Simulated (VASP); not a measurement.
# V3Si (Pm-3n) in VASP: elastic constants with LDA

Aim: the elastic constants of V3Si with LDA.

Program: VASP 6.6.1. These are calculated values, not measurements. Logs are shortened: lines on timing, memory, paths and dates and some standing lists are left out, and cuts for length are marked.

## Step 1: The crystal as given

It takes space group Pm-3n (No. 223, cubic). The conventional cell has a = 4.684 Å, b = 4.684 Å, c = 4.684 Å, α = 90.00°, β = 90.00°, γ = 90.00°. Around V (site symmetry -4m2) lie 2 V at 2.34 Å and 4 Si at 2.62 Å. Si (site symmetry m-3) has 12 V at 2.62 Å as nearest neighbours.

The cell is a database's computed one.

## Step 2: Elastic constants, LDA

The input, POSCAR:

```
V3Si
1.0
    4.6836597300      0.0000000000      0.0000000000
    0.0000000000      4.6836597300      0.0000000000
    0.0000000000      0.0000000000      4.6836597300
V Si
6 2
Direct
    0.2500000000      0.0000000000      0.5000000000
    0.7500000000      0.0000000000      0.5000000000
    0.0000000000      0.5000000000      0.2500000000
    0.0000000000      0.5000000000      0.7500000000
    0.5000000000      0.7500000000      0.0000000000
    0.5000000000      0.2500000000      0.0000000000
    0.0000000000      0.0000000000      0.0000000000
    0.5000000000      0.5000000000      0.5000000000
```

The input, INCAR.step1:

```
SYSTEM = V3Si
  PREC = Accurate
  ENCUT = 580
  EDIFF = 1E-8
  ISMEAR = 0
  SIGMA = 0.1
  LREAL = .False.
  LASPH = .True.
  NELM = 60
  ALGO = Fast
  ISIF = 3
  LWAVE = .False.
  LCHARG = .False.
  IBRION = 2
  NSW = 40
  EDIFFG = -0.002
```

The input, INCAR.step2:

```
SYSTEM = V3Si
  PREC = Accurate
  ENCUT = 580
  EDIFF = 1E-8
  ISMEAR = 0
  SIGMA = 0.1
  LREAL = .False.
  LASPH = .True.
  NELM = 60
  ALGO = Fast
  ISIF = 3
  LWAVE = .False.
  LCHARG = .False.
  IBRION = 6
  NFREE = 2
  POTIM = 0.015
  NSW = 1
```

The input, KPOINTS:

```
Automatic mesh
0
Gamma
  8 8 8
  0 0 0
```

Potentials or basis: VASP PAW LDA potentials, release 64 (V, Si).

Started as:

```
> cat potpaw_LDA.64/V/POTCAR potpaw_LDA.64/Si/POTCAR > POTCAR
> cp INCAR.step1 INCAR
> mpirun -np 1 vasp_std > vasp.out
> cp CONTCAR POSCAR
> cp INCAR.step2 INCAR
> mpirun -np 1 vasp_std > vasp.out
```

OUTCAR:

```text
SYSTEM = V3Si
   PREC = Accurate
   ENCUT = 580
   EDIFF = 1E-8
   ISMEAR = 0
   LREAL = .False.
   LASPH = .True.
   NELM = 60
   ISIF = 3
   IBRION = 6
   NFREE = 2
   POTIM = 0.015
   NSW = 1

 ion  position               nearest neighbor table
   1  0.250  0.000  0.500-   2 2.30   2 2.30   8 2.57   7 2.57   8 2.57   7 2.57   4 2.81   5 2.81
                             6 2.81   5 2.81   3 2.81   4 2.81   6 2.81   3 2.81
   2  0.750  0.000  0.500-   1 2.30   1 2.30   8 2.57   7 2.57   8 2.57   7 2.57   4 2.81   5 2.81
                             6 2.81   5 2.81   3 2.81   4 2.81   6 2.81   3 2.81
   3  0.000  0.500  0.250-   4 2.30   4 2.30   8 2.57   7 2.57   7 2.57   8 2.57   1 2.81   5 2.81
                             1 2.81   2 2.81   6 2.81   5 2.81   6 2.81   2 2.81
   4  0.000  0.500  0.750-   3 2.30   3 2.30   8 2.57   7 2.57   7 2.57   8 2.57   1 2.81   5 2.81
                             1 2.81   2 2.81   6 2.81   5 2.81   6 2.81   2 2.81
   5  0.500  0.750  0.000-   6 2.30   6 2.30   8 2.57   8 2.57   7 2.57   7 2.57   3 2.81   1 2.81
                             2 2.81   4 2.81   1 2.81   3 2.81   4 2.81   2 2.81
   6  0.500  0.250  0.000-   5 2.30   5 2.30   8 2.57   8 2.57   7 2.57   7 2.57   3 2.81   1 2.81
                             2 2.81   4 2.81   1 2.81   3 2.81   4 2.81   2 2.81
   7  0.000  0.000  0.000-   1 2.57   2 2.57   3 2.57   4 2.57   5 2.57   6 2.57   1 2.57   2 2.57
                             3 2.57   4 2.57   5 2.57   6 2.57
   8  0.500  0.500  0.500-   1 2.57   2 2.57   3 2.57   4 2.57   5 2.57   6 2.57   5 2.57   6 2.57
                             1 2.57   2 2.57   3 2.57   4 2.57

  LATTYP: Found a simple cubic cell.
 ALAT       =     4.5941277049

  Lattice vectors:

 A1 = (   4.5941277049,   0.0000000000,   0.0000000000)
 A2 = (   0.0000000000,   4.5941277049,   0.0000000000)
 A3 = (   0.0000000000,   0.0000000000,   4.5941277049)

Analysis of symmetry for initial positions (statically):
=====================================================================
 Subroutine PRICEL returns:
 Original cell was already a primitive cell.

 Routine SETGRP: Setting up the symmetry group for a
 simple cubic supercell.

 Subroutine GETGRP returns: Found 48 space group operations
 (whereof 24 operations were pure point group operations)
 out of a pool of 48 trial point group operations.

The static configuration has the point symmetry T_h .
 The point group associated with its full space group is O_h .

Analysis of symmetry for dynamics (positions and initial velocities):
=====================================================================
 Subroutine PRICEL returns:
 Original cell was already a primitive cell.

 Routine SETGRP: Setting up the symmetry group for a
 simple cubic supercell.

 Subroutine GETGRP returns: Found 48 space group operations
 (whereof 24 operations were pure point group operations)
 out of a pool of 48 trial point group operations.

The dynamic configuration has the point symmetry T_h .
 The point group associated with its full space group is O_h .

 Subroutine INISYM returns: Found 48 space group operations
 (whereof 24 operations are pure point group operations),
 and found     1 'primitive' translations

----------------------------------------------------------------------------------------

                                     Primitive cell

  volume of cell :      96.9637

  direct lattice vectors                    reciprocal lattice vectors
     4.594127705  0.000000000  0.000000000     0.217669178  0.000000000  0.000000000
     0.000000000  4.594127705  0.000000000     0.000000000  0.217669178  0.000000000
     0.000000000  0.000000000  4.594127705     0.000000000  0.000000000  0.217669178

  length of vectors
     4.594127705  4.594127705  4.594127705     0.217669178  0.217669178  0.217669178

  position of ions in fractional coordinates (direct lattice)
     0.250000000  0.000000000  0.500000000
     0.750000000  0.000000000  0.500000000
     0.000000000  0.500000000  0.250000000
     0.000000000  0.500000000  0.750000000
     0.500000000  0.750000000  0.000000000
     0.500000000  0.250000000  0.000000000
     0.000000000  0.000000000  0.000000000
     0.500000000  0.500000000  0.500000000

  ion indices of the primitive-cell ions
   primitive index   ion index
                 1           1
                 2           2
                 3           3
                 4           4
[... 116 lines left out ...]
--------------------------------------- Ionic step        1  -------------------------------------------

 number of electron      37.9999990 magnetization

 Free energy of the ion-electron system (eV)
  ---------------------------------------------------
  ext. energy  EPLUGINS =         0.00000000
  ---------------------------------------------------
  free energy    TOTEN  =       -75.80523441 eV

  energy without entropy =      -75.73325518  energy(sigma->0) =      -75.76924480

------------------------ aborting loop because EDIFF is reached ----------------------------------------

  FORCE on cell =-STRESS in cart. coord.  units (eV):
  Direction    XX          YY          ZZ          XY          YZ          ZX
  --------------------------------------------------------------------------------------
  -------------------------------------------------------------------------------------
  Total       -0.0064337     -0.0064337     -0.0064337     -0.0000000      0.0000000      0.0000000
  in kB       -0.1063075     -0.1063075     -0.1063075     -0.0000000      0.0000000      0.0000000
  external PRESSURE =      -0.1063075 kB  Pullay stress =       0.0000000 kB
[... 107 lines left out ...]
  FREE ENERGIE OF THE ION-ELECTRON SYSTEM (eV)
  ---------------------------------------------------
  free  energy   TOTEN  =       -75.7791538420 eV

  energy  without entropy=      -75.7086771161  energy(sigma->0) =      -75.74391548

[... ionic steps 4 to 16 ...]

--------------------------------------- Ionic step       17  -------------------------------------------

 number of electron      37.9999991 magnetization

------------------------ aborting loop because EDIFF is reached ----------------------------------------
[... 79 lines left out ...]
--------------------------------------- Ionic step       19  -------------------------------------------

 number of electron      37.9999990 magnetization

 Free energy of the ion-electron system (eV)
  ---------------------------------------------------
  ext. energy  EPLUGINS =         0.00000000
  ---------------------------------------------------
  free energy    TOTEN  =       -75.80397877 eV

  energy without entropy =      -75.73201220  energy(sigma->0) =      -75.76799549

 E-fermi :   8.1809     XC(G=0): -12.9316

 val. band max:        8.1773934238   @ k =   0.5000   0.2500   0.2500
 cond. band min:       8.1872557171   @ k =   0.5000   0.3750   0.3750
 fundamental gap:      0.0098622933
 Fermi energy:         8.1808563898

 k-point     1 :       0.0000    0.0000    0.0000
  band No.  band energies     occupation
      1      -1.9249      2.00000
      2       0.3922      2.00000
      3       4.4378      2.00000
      4       4.4378      2.00000
      5       4.4380      2.00000
      6       4.8923      2.00000
[... 637 lines left out ...]
     23       9.0018      0.00000
     24       9.4228      0.00000

 [... further k-points ...]
[... 5 lines left out ...]
  --------------------------------------------------------------------------------------
  -------------------------------------------------------------------------------------
  Total        0.0001559     -0.0043255     -0.0060953      0.0000000      0.0000000      0.0000000
  in kB        0.0025767     -0.0714730     -0.1007156      0.0000000      0.0000000      0.0000000
  external PRESSURE =      -0.0565373 kB  Pullay stress =       0.0000000 kB
[... 23 lines left out ...]
  FREE ENERGIE OF THE ION-ELECTRON SYSTEM (eV)
  ---------------------------------------------------
  free  energy   TOTEN  =       -75.8039787667 eV

  energy  without entropy=      -75.7320122050  energy(sigma->0) =      -75.76799549

 INTERNAL STRAIN TENSORS FROM STRAINED CELLS
 ============================================

 INTERNAL STRAIN TENSOR FOR ION    1 for displacements in x,y,z  (eV/Angst):
          X           Y           Z          XY          YZ          ZX
  --------------------------------------------------------------------------------
  x     0.00000    12.75830   -12.75852    -0.00029     0.00055     0.00014
  y    -0.00000    -0.00000    -0.00000     4.80945    -0.00000     0.00000
  z     0.00000    -0.00000    -0.00000    -0.00000     0.00000    -4.81274

 INTERNAL STRAIN TENSORS FROM DISPLACED ATOMS
 ============================================

 INTERNAL STRAIN TENSOR FOR ION    1 for displacements in x,y,z  (eV/Angst):
          X           Y           Z          XY          YZ          ZX
  --------------------------------------------------------------------------------
  x    -0.00000    12.77013   -12.77013     0.00000     0.00000     0.00000
  y     0.00000    -0.00000     0.00000     4.80675     0.00000     0.00000
  z     0.00000     0.00000    -0.00000     0.00000     0.00000    -4.80676

 INTERNAL STRAIN TENSOR FOR ION    8 for displacements in x,y,z  (eV/Angst):
          X           Y           Z          XY          YZ          ZX
  --------------------------------------------------------------------------------
  x     0.00000     0.00000     0.00000     0.00000     0.00000     0.00000
  y     0.00000     0.00000     0.00000     0.00000     0.00000     0.00000
  z     0.00000     0.00000     0.00000     0.00000     0.00000     0.00000

 Eigenvectors and eigenvalues of the dynamical matrix
 ----------------------------------------------------

   1 f  =   11.182109 THz    70.259263 2PiTHz  372.995005 cm-1    46.245466 meV
             X         Y         Z           dx          dy          dz
      1.148532  0.000000  2.297064    -0.000000    0.026489   -0.000000
      3.445596  0.000000  2.297064     0.000000    0.026489   -0.000000
      0.000000  2.297064  1.148532    -0.251147   -0.026489    0.000000
      0.000000  2.297064  3.445596    -0.251147   -0.026489    0.000000
      2.297064  3.445596  0.000000     0.251147    0.000000    0.000000
      2.297064  1.148532  0.000000     0.251147    0.000000   -0.000000
      0.000000  0.000000  0.000000    -0.606918    0.064013    0.000000
      2.297064  2.297064  2.297064     0.606918   -0.064013    0.000000
[... 243 lines left out ...]
  24 f/i=    2.843694 THz    17.867458 2PiTHz   94.855430 cm-1    11.760569 meV
             X         Y         Z           dx          dy          dz
      1.148532  0.000000  2.297064    -0.408248   -0.000000    0.000000
      3.445596  0.000000  2.297064     0.408248   -0.000000    0.000000
      0.000000  2.297064  1.148532    -0.000000    0.000000   -0.408248
      0.000000  2.297064  3.445596    -0.000000   -0.000000    0.408248
      2.297064  3.445596  0.000000    -0.000000    0.408248    0.000000
      2.297064  1.148532  0.000000    -0.000000   -0.408248    0.000000
      0.000000  0.000000  0.000000    -0.000000    0.000000    0.000000
      2.297064  2.297064  2.297064    -0.000000   -0.000000    0.000000

--------------------------------------------------------------------------------------------------------

 ELASTIC MODULI CONTR FROM IONIC RELAXATION (kBar)
 Direction    XX          YY          ZZ          XY          YZ          ZX
 --------------------------------------------------------------------------------
 XX       -4367.7416   2183.8708   2183.8708      0.0000      0.0000     -0.0000
 YY        2183.8708  -4367.7416   2183.8708     -0.0000     -0.0000      0.0000
 ZZ        2183.8708   2183.8708  -4367.7416     -0.0000     -0.0000      0.0000
 XY           0.0000     -0.0000     -0.0000   -359.4137      0.0000      0.0000
 YZ           0.0000     -0.0000     -0.0000      0.0000   -359.4137     -0.0000
 ZX          -0.0000      0.0000      0.0000      0.0000     -0.0000   -359.4137
 --------------------------------------------------------------------------------

 TOTAL ELASTIC MODULI (kBar)
 Direction    XX          YY          ZZ          XY          YZ          ZX
 --------------------------------------------------------------------------------
 XX        -658.2932   3720.8164   3720.8164      0.0000      0.0000     -0.0000
 YY        3720.8164   -658.2932   3720.8164     -0.0000     -0.0000      0.0000
 ZZ        3720.8164   3720.8164   -658.2932     -0.0000     -0.0000      0.0000
 XY           0.0000     -0.0000     -0.0000    655.8481      0.0000      0.0000
 YZ           0.0000     -0.0000     -0.0000      0.0000    655.8481     -0.0000
 ZX          -0.0000      0.0000      0.0000      0.0000     -0.0000    655.8481
 --------------------------------------------------------------------------------
```

Run time: 59 min. Hardware: 1 thread of Intel Xeon Platinum 8488C (Sapphire Rapids), shared host; peak memory 0.71 GiB.

What came out:

| Property | Result |
| --- | --- |
| Relaxed volume | 12.12 Å³/atom |
| Relaxed cell | a = 4.594 Å, b = 4.594 Å, c = 4.594 Å, α = 90.00°, β = 90.00°, γ = 90.00° |
| Space group after relaxing (to 0.05 Å) | Pm-3n (No. 223) |
| Elastic constants C11, C12, C44 | -66, 372, 66 GPa |
| Voigt bulk modulus | 226 GPa |
| Highest phonon frequency at Γ, LO-TO splitting left out | 373 cm⁻¹ |
| Most unstable mode | 95i cm⁻¹ |

Step by step:
```tsv
step	energy change (eV)	largest force (eV/Å)	pressure (GPa)	volume (Å³)
1	0.0000	0.0000	-11.64	102.74
2	0.2440	0.0000	21.30	89.49
3	-0.2206	0.0000	-0.27	97.07
4	-0.2207	0.0000	-0.02	96.96
```

Final structure:
```
V Si
1.0
     4.59413    0.00000    0.00000
     0.00000    4.59413    0.00000
     0.00000    0.00000    4.59413
V Si
6 2
Direct
  0.25000 0.00000 0.50000
  0.75000 0.00000 0.50000
  0.00000 0.50000 0.25000
  0.00000 0.50000 0.75000
  0.50000 0.75000 0.00000
  0.50000 0.25000 0.00000
  0.00000 0.00000 0.00000
  0.50000 0.50000 0.50000
```

Phonon frequencies in cm⁻¹ (negative: imaginary):
| q point | frequencies |
| --- | --- |
| (0.000, 0.000, 0.000) | -95 0 0 0 115 115 115 115 115 151 151 151 184 184 184 235 235 235 358 358 358 373 373 373 |

Elastic tensor in Voigt notation (GPa, in the Cartesian axes of the cell as first typed):
```
-66 372 372   0   0   0
372 -66 372   0   0   0
372 372 -66   0   0   0
  0   0   0  66   0   0
  0   0   0   0  66   0
  0   0   0   0   0  66
```

Clamped-ion elastic tensor (GPa):
```
371 154 154   0   0   0
154 371 154   0   0   0
154 154 371   0   0   0
  0   0   0 102   0   0
  0   0   0   0 102   0
  0   0   0   0   0 102
```

Caveat: some modes are imaginary; the elastic tensor has a negative eigenvalue, so either the cell is unstable as it stands or the mesh is too thin.

Refining the calculation:

There is a warning in the output of the VASP run above:

```
Your highest band is occupied at some k-points! Unless you are
performing a calculation for an insulator or semiconductor, without
unoccupied bands, you have included TOO FEW BANDS!! Please increase
the parameter NBANDS in file INCAR to ensure that the highest band
is unoccupied at all k-points. It is always recommended to include
a few unoccupied bands to accelerate the convergence of
molecular-dynamics runs (even for insulators or semiconductors),
since the presence of unoccupied bands improves wavefunction
prediction and helps to suppress 'band-crossings'.
```

With 24 bands the highest one wasn't always empty. A run without an empty band can't tell whether further states should be occupied, and if they should, its results are off.

The run was repeated with this line in the INCAR, all else as before:

```
NBANDS = 34
```

The warning no longer appears.

|  | first run | second run |
| --- | --- | --- |
| lowest mode of the calculated cell (cm⁻¹) | -95 | -95 |
| highest mode of the calculated cell (cm⁻¹) | 373 | 373 |

A negative frequency stands for an imaginary one. Here the values hardly move, which could only be known by checking.

Both runs used VASP 6.6.1, the later one in a build with local bug fixes. The second took 59 min on one core of an Intel Xeon 6975P-C, on a shared host.
